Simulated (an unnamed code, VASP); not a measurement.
# Cross-check of Ti3N2F2 (Ti3N2F2 MXene sheet) between VASP and the unnamed code, part 2 of 3

Wanted: the spread between two codes on one cell, functional and k mesh. The cell is taken from a series of runs on this material, whose earlier steps may have relaxed, scaled, displaced or heated it; both programs get it as it stands.

VASP 6.6.1 and the unnamed code.

So far: The starting structure; VASP: zone-centre phonons, PBE.

## 2. VASP: zone-centre phonons, PBE (continued)

Level of this step: PBE, no spin polarisation; plane waves and PAW (F, Ti_sv, N) (VASP).

From OUTCAR (step 2):

```text
ion  position               nearest neighbor table
   1  0.000  0.000  0.163-   3 2.15   3 2.15   3 2.15
   2  0.000  0.000  0.351-   5 2.15   5 2.15   5 2.15
   3  0.333  0.667  0.196-   6 2.05   6 2.05   6 2.05   1 2.15   1 2.15   1 2.15   4 2.92   4 2.92
                             4 2.92
   4  0.000  0.000  0.257-   6 2.15   6 2.15   6 2.15   7 2.15   7 2.15   7 2.15   3 2.92   3 2.92
                             3 2.92   5 2.92   5 2.92   5 2.92
   5  0.667  0.333  0.318-   7 2.05   7 2.05   7 2.05   2 2.15   2 2.15   2 2.15   4 2.92   4 2.92
                             4 2.92
   6  0.667  0.333  0.224-   3 2.05   3 2.05   3 2.05   4 2.15   4 2.15   4 2.15
   7  0.333  0.667  0.290-   5 2.05   5 2.05   5 2.05   4 2.15   4 2.15   4 2.15

  LATTYP: Found a hexagonal cell.
 ALAT       =     3.0192466924
 C/A-ratio  =    12.6853770713

 Subroutine GETGRP returns: Found 12 space group operations
 (whereof  6 operations were pure point group operations)

The static configuration has the point symmetry C_3v.
 The point group associated with its full space group is D_3d.

 Found      7 irreducible k-points:

   k-points           NKPTS =      7   k-points in BZ     NKDIM =      7   number of bands    NBANDS=     37

   dimension x,y,z NGX =    24 NGY =   24 NGZ =  320
   dimension x,y,z NGXF=    48 NGYF=   48 NGZF=  640

   ENCUT  =  600.0 eV  44.10 Ry    6.64 a.u.   6.03  6.03 76.50*2*pi/ulx,y,z

   NELECT =      60.0000    total number of electrons

 k-points in reciprocal lattice and weights: Automatic mesh
   0.00000000  0.00000000  0.00000000       0.028
   0.16666667  0.00000000  0.00000000       0.167
   0.33333333  0.00000000  0.00000000       0.167
   0.50000000  0.00000000  0.00000000       0.083
   0.16666667  0.16666667  0.00000000       0.167
   0.33333333  0.16666667  0.00000000       0.333
   0.33333333  0.33333333  0.00000000       0.056

 dipolmoment           0.000000      0.000000     -0.000001 electrons x Angstroem

 average (electrostatic) potential at core
       1 -83.1195       2 -83.1196       3 -83.2386       4 -82.8907       5 -83.2386
       6 -71.0600       7 -71.0601

  Total        0.1350349      0.1350349      0.2313251      0.0000000     -0.0000000      0.0000000
  in kB        0.7155285      0.7155285      1.2257546      0.0000000     -0.0000000      0.0000000
  external PRESSURE =       0.8856039 kB  Pullay stress =       0.0000000 kB

  energy-cutoff  :      600.00
  volume of cell :      302.36
      direct lattice vectors                 reciprocal lattice vectors
     3.019246692  0.000000000  0.000000000     0.331208444  0.191223284  0.000000000
    -1.509623346  2.614744336  0.000000000     0.000000000  0.382446569  0.000000000
     0.000000000  0.000000000 38.300282764     0.000000000  0.000000000  0.026109468

 POSITION                                       TOTAL-FORCE (eV/Angst)
 -----------------------------------------------------------------------------------
      0.00000      0.00000      6.24393         0.000000      0.000000      0.004817
      0.00000      0.00000     13.45607        -0.000000     -0.000000     -0.004817
     -0.00000      1.74316      7.51077        -0.000000      0.000000     -0.108346
      0.00000      0.00000      9.85000        -0.000000      0.000000     -0.000000
      1.50962      0.87158     12.18923         0.000000     -0.000000      0.108346
      1.50962      0.87158      8.59836        -0.000000      0.000000      0.026658
     -0.00000      1.74316     11.10164         0.000000     -0.000000     -0.026658
 -----------------------------------------------------------------------------------
    total drift:                               -0.000000      0.000000     -0.000225

 Eigenvectors and eigenvalues of the dynamical matrix
 ----------------------------------------------------

   1 f  =   21.772808 THz   136.802588 2PiTHz  726.262706 cm-1    90.045059 meV
             X         Y         Z           dx          dy          dz
      0.000000  0.000000  6.243933    -0.000000   -0.000000    0.238750
      0.000000  0.000000 13.456067    -0.000000   -0.000000    0.238750
     -0.000000  1.743163  7.510773     0.000000    0.000000    0.402042
      0.000000  0.000000  9.850000    -0.000000   -0.000000    0.576390
      1.509623  0.871581 12.189227    -0.000000   -0.000000    0.402042
      1.509623  0.871581  8.598357    -0.000000   -0.000000   -0.339481
     -0.000000  1.743163 11.101643     0.000000    0.000000   -0.339481

   2 f  =   16.402373 THz   103.059152 2PiTHz  547.124285 cm-1    67.834735 meV
             X         Y         Z           dx          dy          dz
      0.000000  0.000000  6.243933    -0.013138   -0.000000   -0.000000
      0.000000  0.000000 13.456067     0.013138    0.000000   -0.000000
     -0.000000  1.743163  7.510773     0.212872    0.000002    0.000000
      0.000000  0.000000  9.850000    -0.000000    0.000000   -0.000000
      1.509623  0.871581 12.189227    -0.212872   -0.000002    0.000000
      1.509623  0.871581  8.598357    -0.674176   -0.000007   -0.000000
     -0.000000  1.743163 11.101643     0.674176    0.000007    0.000000

   3 f  =   16.402373 THz   103.059152 2PiTHz  547.124285 cm-1    67.834735 meV
             X         Y         Z           dx          dy          dz
      0.000000  0.000000  6.243933    -0.000000    0.013138   -0.000000
      0.000000  0.000000 13.456067     0.000000   -0.013138   -0.000000
     -0.000000  1.743163  7.510773     0.000002   -0.212872   -0.000000
      0.000000  0.000000  9.850000    -0.000000    0.000000    0.000000
      1.509623  0.871581 12.189227    -0.000002    0.212872    0.000000
      1.509623  0.871581  8.598357    -0.000007    0.674176    0.000000
     -0.000000  1.743163 11.101643     0.000007   -0.674176   -0.000000

   4 f  =   16.129211 THz   101.342820 2PiTHz  538.012561 cm-1    66.705026 meV
             X         Y         Z           dx          dy          dz
      0.000000  0.000000  6.243933     0.028834    0.000000    0.000000
      0.000000  0.000000 13.456067     0.028834    0.000000   -0.000000
     -0.000000  1.743163  7.510773     0.191237    0.000001   -0.000000
      0.000000  0.000000  9.850000     0.287308    0.000002   -0.000000
      1.509623  0.871581 12.189227     0.191237    0.000001    0.000000
      1.509623  0.871581  8.598357    -0.649095   -0.000004    0.000000
     -0.000000  1.743163 11.101643    -0.649095   -0.000004   -0.000000

   5 f  =   16.129211 THz   101.342820 2PiTHz  538.012561 cm-1    66.705026 meV
             X         Y         Z           dx          dy          dz
      0.000000  0.000000  6.243933    -0.000000    0.028834   -0.000000
      0.000000  0.000000 13.456067    -0.000000    0.028834   -0.000000
     -0.000000  1.743163  7.510773    -0.000001    0.191237    0.000000
      0.000000  0.000000  9.850000    -0.000002    0.287308   -0.000000
      1.509623  0.871581 12.189227    -0.000001    0.191237    0.000000
      1.509623  0.871581  8.598357     0.000004   -0.649095    0.000000
     -0.000000  1.743163 11.101643     0.000004   -0.649095   -0.000000

   6 f  =   15.842685 THz    99.542526 2PiTHz  528.455090 cm-1    65.520051 meV
             X         Y         Z           dx          dy          dz
      0.000000  0.000000  6.243933     0.000000    0.000000   -0.125049
      0.000000  0.000000 13.456067     0.000000   -0.000000    0.125049
     -0.000000  1.743163  7.510773     0.000000   -0.000000    0.232090
      0.000000  0.000000  9.850000     0.000000    0.000000   -0.000000
      1.509623  0.871581 12.189227     0.000000    0.000000   -0.232090
      1.509623  0.871581  8.598357    -0.000000    0.000000   -0.656123
     -0.000000  1.743163 11.101643    -0.000000   -0.000000    0.656123

   7 f  =   14.859476 THz    93.364842 2PiTHz  495.658772 cm-1    61.453828 meV
             X         Y         Z           dx          dy          dz
      0.000000  0.000000  6.243933     0.000000   -0.000000   -0.536950
      0.000000  0.000000 13.456067    -0.000000   -0.000000   -0.536950
     -0.000000  1.743163  7.510773    -0.000000   -0.000000    0.449037
      0.000000  0.000000  9.850000    -0.000000   -0.000000   -0.123295
      1.509623  0.871581 12.189227     0.000000   -0.000000    0.449037
      1.509623  0.871581  8.598357     0.000000    0.000000    0.049493
     -0.000000  1.743163 11.101643    -0.000000    0.000000    0.049493

   8 f  =   14.282287 THz    89.738256 2PiTHz  476.405815 cm-1    59.066766 meV
             X         Y         Z           dx          dy          dz
      0.000000  0.000000  6.243933    -0.000000    0.000000    0.548000
      0.000000  0.000000 13.456067     0.000000    0.000000   -0.548000
     -0.000000  1.743163  7.510773    -0.000000    0.000000   -0.378103
      0.000000  0.000000  9.850000    -0.000000    0.000000   -0.000000
      1.509623  0.871581 12.189227    -0.000000    0.000000    0.378103
      1.509623  0.871581  8.598357     0.000000   -0.000000   -0.238188
     -0.000000  1.743163 11.101643     0.000000   -0.000000    0.238188

   9 f  =    8.461131 THz    53.162852 2PiTHz  282.232941 cm-1    34.992409 meV
             X         Y         Z           dx          dy          dz
      0.000000  0.000000  6.243933     0.000000    0.000000    0.267827
      0.000000  0.000000 13.456067    -0.000000   -0.000000    0.267827
     -0.000000  1.743163  7.510773    -0.000000   -0.000000    0.233725
      0.000000  0.000000  9.850000     0.000000    0.000000   -0.806701
      1.509623  0.871581 12.189227     0.000000    0.000000    0.233725
      1.509623  0.871581  8.598357     0.000000    0.000000   -0.219677
     -0.000000  1.743163 11.101643    -0.000000   -0.000000   -0.219677

  10 f  =    7.876560 THz    49.489886 2PiTHz  262.733760 cm-1    32.574820 meV
             X         Y         Z           dx          dy          dz
      0.000000  0.000000  6.243933    -0.563310    0.000013    0.000000
      0.000000  0.000000 13.456067     0.563310   -0.000013    0.000000
     -0.000000  1.743163  7.510773     0.404304   -0.000010    0.000000
      0.000000  0.000000  9.850000    -0.000000   -0.000000   -0.000000
      1.509623  0.871581 12.189227    -0.404304    0.000010    0.000000
      1.509623  0.871581  8.598357     0.138638   -0.000003   -0.000000
     -0.000000  1.743163 11.101643    -0.138638    0.000003   -0.000000

  11 f  =    7.876560 THz    49.489886 2PiTHz  262.733760 cm-1    32.574820 meV
             X         Y         Z           dx          dy          dz
      0.000000  0.000000  6.243933     0.000013    0.563310   -0.000000
      0.000000  0.000000 13.456067    -0.000013   -0.563310   -0.000000
     -0.000000  1.743163  7.510773    -0.000010   -0.404304   -0.000000
      0.000000  0.000000  9.850000     0.000000    0.000000    0.000000
      1.509623  0.871581 12.189227     0.000010    0.404304   -0.000000
      1.509623  0.871581  8.598357    -0.000003   -0.138638    0.000000
     -0.000000  1.743163 11.101643     0.000003    0.138638    0.000000

  12 f  =    7.683083 THz    48.274237 2PiTHz  256.280079 cm-1    31.774666 meV
             X         Y         Z           dx          dy          dz
      0.000000  0.000000  6.243933    -0.559043   -0.000024    0.000000
      0.000000  0.000000 13.456067    -0.559043   -0.000024   -0.000000
     -0.000000  1.743163  7.510773     0.409988    0.000017    0.000000
      0.000000  0.000000  9.850000    -0.180203   -0.000008   -0.000000
    [... 91 further lines ...]
      1.509623  0.871581  8.598357     0.000000    0.000000   -0.577966
     -0.000000  1.743163 11.101643     0.000000    0.000000   -0.577966

 ELASTIC MODULI CONTR FROM IONIC RELAXATION (kBar)
 Direction    XX          YY          ZZ          XY          YZ          ZX
 --------------------------------------------------------------------------------
 XX        -107.4735    -38.6800    -17.3928     -0.0000     95.7730      0.0000
 YY         -38.6800   -107.4735    -17.3928      0.0000    -95.7730     -0.0000
 ZZ         -17.3928    -17.3928   -188.4319     -0.0000     -0.0000      0.0000
 XY          -0.0000      0.0000     -0.0000    -34.3968      0.0000     94.2507
 YZ          95.7730    -95.7730     -0.0000      0.0000   -286.2201     -0.0000
 ZX           0.0000     -0.0000      0.0000     94.2507     -0.0000   -271.9829
 --------------------------------------------------------------------------------

 vacuum level on the upper side and lower side of the slab         3.279         3.279
```

This run has no spin polarisation, so a moment on Ti, if there is one, isn't seen. Energies printed during the response cycles are not total energies of the cell.

## Going back: the dipole correction in a response run

The input of VASP's phonon run of Ti3N2F2 at PBE combines linear response (IBRION = 8) with the dipole correction (LDIPOL). VASP doesn't warn of that, but in this version the combination can spoil the modes that move atoms along the normal. The modes show it: a free slab can be moved in any direction at no cost, so three of them must be zero, yet only two lie within 10 cm⁻¹ of zero.

The rerun leaves the dipole correction out. Changes to INCAR:

```diff
-LDIPOL = .TRUE.
-IDIPOL = 3
-DIPOL = 0.5 0.5 0.257
-LVHAR = .TRUE.
```

VASP rounds the bands to 40 for these ranks. Before and after:

| run | LDIPOL |
| --- | --- |
| first run | on |
| rerun | off |
| finite displacements | on |

The modes in cm⁻¹, with imaginary ones negative and each column sorted, so that a row need not be the same vibration throughout:

| no. | first run | rerun | finite displacements |
| --- | --- | --- | --- |
| 1 | -598.5 | -0.8 | -0.5 |
| 2 | -1.2 | -0.8 | -0.5 |
| 3 | -1.2 | -0.5 | -0.3 |
| 4 | 119.3 | 119.4 | 118.7 |
| 5 | 119.3 | 119.4 | 118.7 |
| 6 | 178.9 | 174.6 | 174.3 |
| 7 | 202.7 | 201.1 | 200.8 |
| 8 | 202.7 | 201.1 | 200.8 |
| 9 | 256.3 | 256.4 | 255.4 |
| 10 | 256.3 | 256.4 | 255.4 |
| 11 | 262.7 | 262.8 | 261.6 |
| 12 | 262.7 | 262.8 | 261.6 |
| 13 | 282.2 | 272.2 | 272.6 |
| 14 | 476.4 | 476.2 | 466.3 |
| 15 | 495.7 | 480.8 | 475.5 |
| 16 | 528.5 | 529.0 | 528.7 |
| 17 | 538.0 | 537.5 | 535.3 |
| 18 | 538.0 | 537.5 | 535.5 |
| 19 | 547.1 | 542.7 | 535.5 |
| 20 | 547.1 | 547.1 | 546.2 |
| 21 | 726.3 | 547.1 | 546.2 |

Finite displacements (IBRION = 6) are an independent check, and do work with the dipole correction. Row by row, the rerun and that check differ most at no. 14 (476.2 against 466.3 cm⁻¹). Where the two methods differ, the frequency stays in doubt. The first run was on 2 MPI ranks of Intel Xeon 6975P-C (Granite Rapids), shared host. The new runs used another build of VASP 6.6.1, on 8 MPI ranks of AMD EPYC (Zen 4) in a virtual machine, shared host.

Row by row, the first run and the rerun differ most at no. 1 (-598.5 against -0.8 cm⁻¹), no. 15 (495.7 against 480.8 cm⁻¹) and no. 21 (726.3 against 547.1 cm⁻¹). The new values replace the first ones. Whatever else rests on the first run is still printed as it gave it, and may be off too.

(Continued in part 3 of 3.)

[Lines on the potential files, build, host, timing and source positions are cut from VASP's logs without a mark.]

[Logs are printed without paths, hosts, clocks, repeated set-up lines and the standing remarks that a program may print on its own settings, such as how far it seeks lower states.]

[Hosts, paths, dates, database ids (printed as entryN), source tags and the programs' standing remarks are cut or masked in the printed files.]

[VASP runs that did not converge can be left out without a line of their own.]
